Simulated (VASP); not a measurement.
# PbS (Fm-3m) in VASP: further runs, part 2 of 2

VASP 6.6.1. Earlier steps stand in the parts before.

**3. G0W0 quasiparticle levels, LDA**

File POSCAR:

```
PbS
1.0
    0.0000000000      2.9872326911      2.9872326911
    2.9872326911      0.0000000000      2.9872326911
    2.9872326911      2.9872326911      0.0000000000
Pb S
1 1
Direct
    0.0000000000      0.0000000000      0.0000000000
    0.5000000000      0.5000000000      0.5000000000
```

File INCAR.step1:

```
PREC     = Accurate       # precision mode
ENCUT    = 500            # plane-wave cutoff, eV
EDIFF    = 1E-8           # SCF threshold, eV
ISMEAR   = 0              # smearing method
SIGMA    = 0.01           # smearing width, eV
LREAL    = F              # projectors in reciprocal space
LASPH    = T              # aspherical terms in the spheres
NELM     = 60             # most SCF steps
ALGO     = Normal         # electronic algorithm
LWAVE    = T              # write WAVECAR
LCHARG   = F              # write CHGCAR
```

File INCAR.step2:

```
PREC     = Accurate       # precision mode
ENCUT    = 500            # plane-wave cutoff, eV
EDIFF    = 1E-8           # SCF threshold, eV
ISMEAR   = 0              # smearing method
SIGMA    = 0.01           # smearing width, eV
LREAL    = F              # projectors in reciprocal space
LASPH    = T              # aspherical terms in the spheres
NELM     = 1              # most SCF steps
ALGO     = Exact          # electronic algorithm
LWAVE    = T              # write WAVECAR
LCHARG   = F              # write CHGCAR
NBANDS   = 41             # bands
LOPTICS  = T              # frequency-dependent dielectric function
ISTART   = 1
```

File INCAR.step3:

```
PREC     = Accurate       # precision mode
ENCUT    = 500            # plane-wave cutoff, eV
EDIFF    = 1E-8           # SCF threshold, eV
ISMEAR   = 0              # smearing method
SIGMA    = 0.01           # smearing width, eV
LREAL    = F              # projectors in reciprocal space
LASPH    = T              # aspherical terms in the spheres
ALGO     = EVGW0          # electronic algorithm
LWAVE    = F              # write WAVECAR
LCHARG   = F              # write CHGCAR
NELMGW   = 1            
NBANDS   = 41             # bands
ENCUTGW  = 60             # cutoff of the response function
NOMEGA   = 48             # frequency points
PRECFOCK = Fast         
ISTART   = 1            
NBANDSGW = 19
```

File KPOINTS:

```
regular mesh
0
Gamma
  4 4 4
```

Potentials or basis: VASP PAW LDA potentials, release 64 (Pb_d_GW, S_GW).

Run with:

```bash
$ cat potpaw_LDA.64/Pb_d_GW/POTCAR potpaw_LDA.64/S_GW/POTCAR > POTCAR
$ cp INCAR.step1 INCAR
$ mpirun -np 1 vasp_std > vasp.out
$ cp INCAR.step2 INCAR
$ mpirun -np 1 vasp_std > vasp.out
$ cp INCAR.step3 INCAR
$ mpirun -np 1 vasp_std > vasp.out
```

OUTCAR:

```text
PREC = Accurate
   ENCUT = 500
   EDIFF = 1E-8
   ISMEAR = 0
   LREAL = F
   LASPH = T
   NELMGW = 1
   ENCUTGW = 60
   PRECFOCK = Fast
   ISTART = 1

 ion  position               nearest neighbor table
   1  0.000  0.000  0.000-
   2  0.500  0.500  0.500-

  LATTYP: Found a face centered cubic cell.
 ALAT       =     5.9744653822

  Lattice vectors:

 A1 = (   0.0000000000,   2.9872326911,   2.9872326911)
 A2 = (   2.9872326911,   0.0000000000,   2.9872326911)
 A3 = (   2.9872326911,   2.9872326911,   0.0000000000)

Analysis of symmetry for initial positions (statically):
=====================================================================
 Subroutine PRICEL returns:
 Original cell was already a primitive cell.

 Routine SETGRP: Setting up the symmetry group for a
 face centered cubic supercell.

 Subroutine GETGRP returns: Found 48 space group operations
 (whereof 48 operations were pure point group operations)
 out of a pool of 48 trial point group operations.

The static configuration has the point symmetry O_h .

Analysis of symmetry for dynamics (positions and initial velocities):
=====================================================================
 Subroutine PRICEL returns:
 Original cell was already a primitive cell.

 Routine SETGRP: Setting up the symmetry group for a
 face centered cubic supercell.

 Subroutine GETGRP returns: Found 48 space group operations
 (whereof 48 operations were pure point group operations)
 out of a pool of 48 trial point group operations.

The dynamic configuration has the point symmetry O_h .

 Subroutine INISYM returns: Found 48 space group operations
 (whereof 48 operations are pure point group operations),
 and found     1 'primitive' translations

----------------------------------------------------------------------------------------

                                     Primitive cell

  volume of cell :      53.3135

  direct lattice vectors                    reciprocal lattice vectors
     0.000000000  2.987232691  2.987232691    -0.167378993  0.167378993  0.167378993
     2.987232691  0.000000000  2.987232691     0.167378993 -0.167378993  0.167378993
     2.987232691  2.987232691  0.000000000     0.167378993  0.167378993 -0.167378993

  length of vectors
     4.224584986  4.224584986  4.224584986     0.289908920  0.289908920  0.289908920

  position of ions in fractional coordinates (direct lattice)
     0.000000000  0.000000000  0.000000000
     0.500000000  0.500000000  0.500000000

  ion indices of the primitive-cell ions
   primitive index   ion index
                 1           1
                 2           2

----------------------------------------------------------------------------------------

 KPOINTS: regular mesh

Automatic generation of k-mesh.
 Grid dimensions read from file:
 generate k-points for:    4    4    4

 Generating k-lattice:

  Cartesian coordinates                     Fractional coordinates (reciprocal lattice)
    -0.041844748  0.041844748  0.041844748     0.250000000  0.000000000  0.000000000
     0.041844748 -0.041844748  0.041844748     0.000000000  0.250000000  0.000000000
     0.041844748  0.041844748 -0.041844748     0.000000000  0.000000000  0.250000000

  Length of vectors
     0.072477230  0.072477230  0.072477230

  Shift w.r.t. Gamma in fractional coordinates (k-lattice)
     0.000000000  0.000000000  0.000000000

 Subroutine IBZKPT returns following result:
 ===========================================

 Found      8 irreducible k-points:

 Following reciprocal coordinates:
            Coordinates               Weight
  0.000000  0.000000  0.000000      1.000000
  0.250000  0.000000  0.000000      8.000000
  0.500000  0.000000  0.000000      4.000000
  0.250000  0.250000  0.000000      6.000000
  0.500000  0.250000  0.000000     24.000000
 -0.250000  0.250000  0.000000     12.000000
  0.500000  0.500000  0.000000      3.000000
 -0.250000  0.500000  0.250000      6.000000
   k-points           NKPTS =      8   k-points in BZ     NKDIM =     64   number of bands    NBANDS=     41
   number of dos      NEDOS =    301   number of ions     NIONS =      2
   total plane-waves  NPLWV =  32768
   dimension x,y,z NGX =    32 NGY =   32 NGZ =   32
   dimension x,y,z NGXF=    64 NGYF=   64 NGZF=   64
   ions per type =               1   1
   NGX,Y,Z   is equivalent  to a cutoff of  12.59, 12.59, 12.59 a.u.
   NGXF,Y,Z  is equivalent  to a cutoff of  25.19, 25.19, 25.19 a.u.
 SYSTEM =  unknown system
   PREC   = accura    normal or accurate (medium, high low for compatibility)
   ISTART =      1    job   : 0-new  1-cont  2-samecut
   ICHARG =      0    charge: 1-file 2-atom 10-const
   ISPIN  =      1    spin polarized calculation?
   LNONCOLLINEAR =      F non collinear calculations
   LSORBIT =      F    spin-orbit coupling
   LASPH  =      T    aspherical Exc in radial PAW
   ENCUT  =  500.0 eV  36.75 Ry    6.06 a.u.   7.70  7.70  7.70*2*pi/ulx,y,z
   NELM   =     60;   NELMIN=  2; NELMDL=  0     # of ELM steps
   EDIFF  = 0.1E-07   stopping-criterion for ELM
   LREAL  =      F    real-space projection
   EDIFFG = 0.1E-06   stopping-criterion for IOM
   NSW    =      0    number of steps for IOM
   IBRION =     -1    ionic relax: 0-MD 1-quasi-New 2-CG
   NFREE  =      0    steps in history (QN), initial steepest desc. (CG)
   ISIF   =      0    stress and relaxation
   ISYM   =      3    0-nonsym 1-usesym 2-fastsym
   POTIM  = 0.5000    time-step for ionic-motion
   TEBEG  =    0.0;   TEEND  =   0.0 temperature during run
   PSTRESS=    0.0 pullay stress
   NELECT =      22.0000    total number of electrons
   NUPDOWN=      -1.0000    fix difference up-down
   EMIN   =  10.00;   EMAX   =-10.00  energy-range for DOS
   EFERMI =   0.00;   METHOD = LEGACY
   ISMEAR =     0;   SIGMA  =   0.01  broadening in eV -4-tet -1-fermi 0-gaus
   EFERMI_NEDOS =   21; number of points for ismear=-14 and -15
   IALGO  =     38    algorithm
   IMIX   =      4    mixing-type and parameters
     AMIX     =   0.40;   BMIX     =  1.00
     AMIX_MAG =   1.60;   BMIX_MAG =  1.00
  volume/ion in A,a.u.               =      26.66       179.89
  Fermi-wavevector in a.u.,A,eV,Ry     =   1.218812  2.303220 20.211487  1.485502
  Thomas-Fermi vector in A             =   2.354085
   LORBIT       =      0    0 simple, 1 ext, 2 COOP (PROOUT), +10 PAW based schemes
   GGA     = CA    functional components
   LHFCALC =     T    Hartree Fock is set to
   PRECFOCK=fast      Normal, Fast or Accurate (Low or Medium for compatibility)
   ENCUT4O =  -1.0   cutoff for four orbital integrals eV
   NKREDX  =     1    reduce k-point grid by
   NKREDY  =     1    reduce k-point grid by
   NKREDZ  =     1    reduce k-point grid by
   AEXX    =    1.0000 exact exchange contribution
   HFSCREEN=    0.0000 screening length (either q_TF or 0.3 A-1)
   HFSCREENC=   0.0000 screening length for correlation (either q_TF or 0.3 A-1)
   ENCUTFOCK=  -1.0 apply spherical cutoff to Coloumb kernel
   IVDW    =     0    specifies the selected vdW correction
   LEPSILON=     F    determine dielectric tensor
   LRPA    =     F    only Hartree local field effects (RPA)
   LRPAFORCE           =     F    calculate RPA forces
   ENCUTGW             =  60.0    cutoff for response function in eV
   ENCUTGWSOFT         =  48.0    soft cutoff for Coulomb kernel in GW response function in eV
   ENCUTLF             =  -1.0    cutoff for local field effects
   NELMGW              =     1    number of iterations in solving QP/BSE equation
   NELMHF              =     1    number of iterations in the inner HF iteration
   NKREDLFX            =     1    NKREDLFY  =   1   NKREDLFZ  =   1
 non-spin polarized calculation
 Gauss-broadening in eV      SIGMA  =   0.01
  energy-cutoff  :      500.00
  volume of cell :       53.31
 maximum number of plane-waves:      1363
 NGX is ok and might be reduce to    32
  NGX = 18; NGY = 18; NGZ = 18
   NGX = 15   NGY = 15   NGZ = 15
 maximum number of plane-waves:        64
 NGX is ok and might be reduce to    14

 QP shifts <psi_nk| G(iteration)W_0 |psi_nk>: iteration 1
 for sc-GW calculations column KS-energies equals QP-energies in previous step
 and V_xc(KS)=  KS-energies - (<T + V_ion + V_H > + <T+V_H+V_ion>^1  + <V_x>^1)

 k-point   1 :       0.0000    0.0000    0.0000
  band No.  KS-energies  QP-energies   sigma(KS)   V_xc(KS)     V^pw_x(r,r')   Z            occupation Imag(sigma)

      1    -135.4641    -163.8484     -29.8555       6.2331     -36.1231       0.7865       2.0000       1.1893
      2     -13.3860     -21.8108     -20.2844      -9.8261     -25.1861       0.8056       2.0000       1.1161
      3     -13.3860     -21.8108     -20.2844      -9.8261     -25.1861       0.8056       2.0000       1.1161
      4     -13.3860     -21.8108     -20.2844      -9.8261     -25.1861       0.8056       2.0000       1.1161
      5     -13.3764     -21.8112     -20.3415      -9.8697     -25.2925       0.8055       2.0000       1.1406
      6     -13.3764     -21.8112     -20.3415      -9.8697     -25.2925       0.8055       2.0000       1.1406
[... 11 lines left out ...]
     18      11.8051      12.8421      -5.7787      -6.9989      -1.7523       0.8498       0.0000      -0.9074
     19      12.3206      13.3722      -7.7545      -8.9869      -3.9668       0.8533       0.0000      -0.9130

 k-point   2 :       0.2500    0.0000    0.0000
  band No.  KS-energies  QP-energies   sigma(KS)   V_xc(KS)     V^pw_x(r,r')   Z            occupation Imag(sigma)

      1    -135.4640    -163.8634     -29.8555       6.2337     -36.1231       0.7869       2.0000       1.1893
      2     -13.3929     -21.8215     -20.3112      -9.8588     -25.2551       0.8064       2.0000       1.1452
      3     -13.3929     -21.8215     -20.3112      -9.8588     -25.2551       0.8064       2.0000       1.1452
      4     -13.3839     -21.8113     -20.2830      -9.8256     -25.1854       0.8059       2.0000       1.1184
      5     -13.3620     -21.8077     -20.3294      -9.8428     -25.2445       0.8054       2.0000       1.1208
      6     -13.3620     -21.8077     -20.3294      -9.8428     -25.2445       0.8054       2.0000       1.1208
[... 129 lines left out ...]
 k-point   8 :      -0.2500    0.5000    0.2500
  band No.  KS-energies  QP-energies   sigma(KS)   V_xc(KS)     V^pw_x(r,r')   Z            occupation Imag(sigma)

      1    -135.4639    -163.8845     -29.8555       6.2343     -36.1230       0.7875       2.0000       1.1892
      2     -13.4768     -21.6771     -20.1151      -9.9435     -25.1848       0.8062       2.0000       1.2428
      3     -13.3746     -21.8190     -20.3499      -9.8758     -25.3091       0.8062       2.0000       1.1553
      4     -13.3702     -21.8068     -20.2997      -9.8273     -25.2021       0.8056       2.0000       1.1155
      5     -13.3702     -21.8068     -20.2997      -9.8273     -25.2021       0.8056       2.0000       1.1155
      6     -13.3275     -21.7990     -20.3618      -9.8366     -25.2608       0.8049       2.0000       1.1081
[... 11 lines left out ...]
     18      15.4010      17.4577      -8.3416     -10.7818      -4.1228       0.8428       0.0000      -1.2003
     19      15.9556      17.8881      -8.9807     -11.2532      -4.9196       0.8504       0.0000      -1.1928
```

Wall time 85 s (1 thread of Intel Xeon 6975P-C (Granite Rapids), shared host); peak memory 0.54 GiB.

Results:

```yaml
Band_gap_on_the_k_mesh_mean-field_level: 0.28 eV, direct
Quasiparticle_gap: 1.14 eV
Least_direct_quasiparticle_gap: 1.14 eV
```

Caveat: the k points lie up to 0.46 Å⁻¹ apart; screening cutoff and mesh are small and nothing is extrapolated, so the quasiparticle values aren't converged; spin-orbit coupling is left out, which moves the levels of the heavy elements. A k mesh can miss the band edges.

A closer look at the VASP input:

There is a warning in the output of one of the VASP runs behind these results (PbS, GW on LDA, 4×4×4 mesh):

```
Automatic setting of frequency mesh for GW failed. Frequency mesh
properly not suitable for determining QP energies. Consider
increasing number of kpoints.
```

The frequency grid, with NOMEGA = 48 and OMEGAMAX left to VASP, is too coarse for a Kohn–Sham gap of 0.28 eV. The warning speaks of k-points, but it appears when OMEGAMAX/NOMEGA is more than about half the Kohn–Sham gap, and a denser frequency grid ends it on the same k mesh.

So the calculation was run again with these lines in the INCAR, and nothing else changed:

```
NOMEGA = 240
OMEGAMAX = 30
```

The warning no longer appears. A third run, with NOMEGA = 368, tests whether that is enough.

|  | first run | second run | third run |
| --- | --- | --- | --- |
| quasiparticle gap (eV) | 1.14 | 0.46 | 0.45 |

The coarse grid made the gap 0.68 eV wider than the second run's. Refining further moves it by only 0.01 eV, so about 0.45 eV is the value to keep from these settings. The k mesh, the bands and the response cutoff are unchanged, so this says nothing about their convergence.

All runs used VASP 6.6.1, the later ones in a build with local bug fixes that don't change this comparison. The second took 178 s on one core of an Intel Xeon Platinum 8375C, on a shared host.
